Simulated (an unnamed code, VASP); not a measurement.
## One calculation of Gd6N, two programs

```
CELL_PARAMETERS angstrom
6.34483 0.00000 0.00000
-3.17241 5.49478 0.00000
0.00000 0.00000 5.88232
ATOMIC_POSITIONS crystal
Gd 0.31601 0.31601 0.26066
Gd 0.00000 0.68399 0.26066
Gd 0.68399 0.00000 0.26066
Gd 0.00000 0.31601 0.73934
Gd 0.31601 0.00000 0.73934
Gd 0.68399 0.68399 0.73934
N 0.00000 0.00000 0.50000
```

Change from the starting cell: species swapped into the MoCl6 type (P-31m, No. 162).

Alike in both runs: functional PBE; k mesh 3 × 3 × 3; occupations gaussian, width 0.2 eV; collinear spin.

The unnamed code relaxed the structure, and its values are those at the end. VASP's run is a single point on that final structure, the one shown.

```csv
,VASP,unnamed code
version,VASP 6.6.1,unnamed code
potentials or method,"VASP PAW PBE potentials, release 64 (Gd, N)","scalar-relativistic, plane waves, PAW"
plane-wave cutoff (eV),520,420
valence electrons in the cell,113,113
```

|  | VASP | unnamed code | unnamed code less VASP |
| --- | --- | --- | --- |
| gap on the k mesh at the Fermi level (eV) | none | none | - |
| pressure (GPa) | 3.4 | -0.3 | -3.62 |
| rms of the force components (eV/Å) | 0.134 | 0.020 | -0.1144 |
| net moment per atom (μB) | 3.86 | 6.60 | +2.748 |
| size of the moment on the site where the two differ most (μB) | 5.94 | 6.99 | +1.046 |

The net moments are unlike, so the other rows may belong to different states. Site moments also hang on the region over which each program counts them. A gap of «none» marks a metal or a gap that the smearing closes.

The k mesh is coarse, so the values compare programs but aren't converged. Spin-orbit coupling is off throughout. Noted on VASP's run: too few bands were computed for a metal, which may touch its energy and stress.

Run times:

|  | unnamed code | VASP |
| --- | --- | --- |
| wall time | 146 s | not given |
| run on | 1 thread | 1 core |
| processor | Intel Xeon Platinum 8259CL (Skylake/Cascade Lake) | Intel Xeon Platinum 8488C (Sapphire Rapids) |
| launch command | `dft run input.yaml --threads 1 --pin off --max-ram 2560MiB --backend cpu --events-out ev --progress --plain --runs-dir out` | `mpirun -np 1 vasp_std > vasp.out` |

Each run was timed once on a host shared with other jobs, which can slow it. The unnamed code's time covers its whole relaxation, of 5 steps. The unnamed code was a development build. These times show the scale of the cost.

A second look at the settings:

There is a warning in the output of the VASP run above:

```
Your highest band is occupied at some k-points! Unless you are
performing a calculation for an insulator or semiconductor, without
unoccupied bands, you have included TOO FEW BANDS!! Please increase
the parameter NBANDS in file INCAR to ensure that the highest band
is unoccupied at all k-points. It is always recommended to include
a few unoccupied bands to accelerate the convergence of
molecular-dynamics runs (even for insulators or semiconductors),
since the presence of unoccupied bands improves wavefunction
prediction and helps to suppress 'band-crossings'.
```

With 70 bands the highest one wasn't always empty. A run without an empty band can't tell whether further states should be occupied, and if they should, its results are off.

So the calculation was run again with this line in the INCAR, all else as before:

```
NBANDS = 98
```

The warning no longer appears.

|  | first run | second run |
| --- | --- | --- |
| energy per atom, σ → 0 (eV) | -10.3579 | -11.6418 |
| pressure (GPa) | 3.36 | -0.24 |
| size of the cell's net moment (μB) | 27.00 | 46.25 |
| largest force on an atom (eV/Å) | 0.251 | 0.024 |

With the change the energy per atom falls by 1.2839 eV and the net moment rises by 19.25 μB. The two runs also end with different moments, so these changes may include one of magnetic state.

Both runs used VASP 6.6.1, the later one in a build with local bug fixes that don't change this comparison.
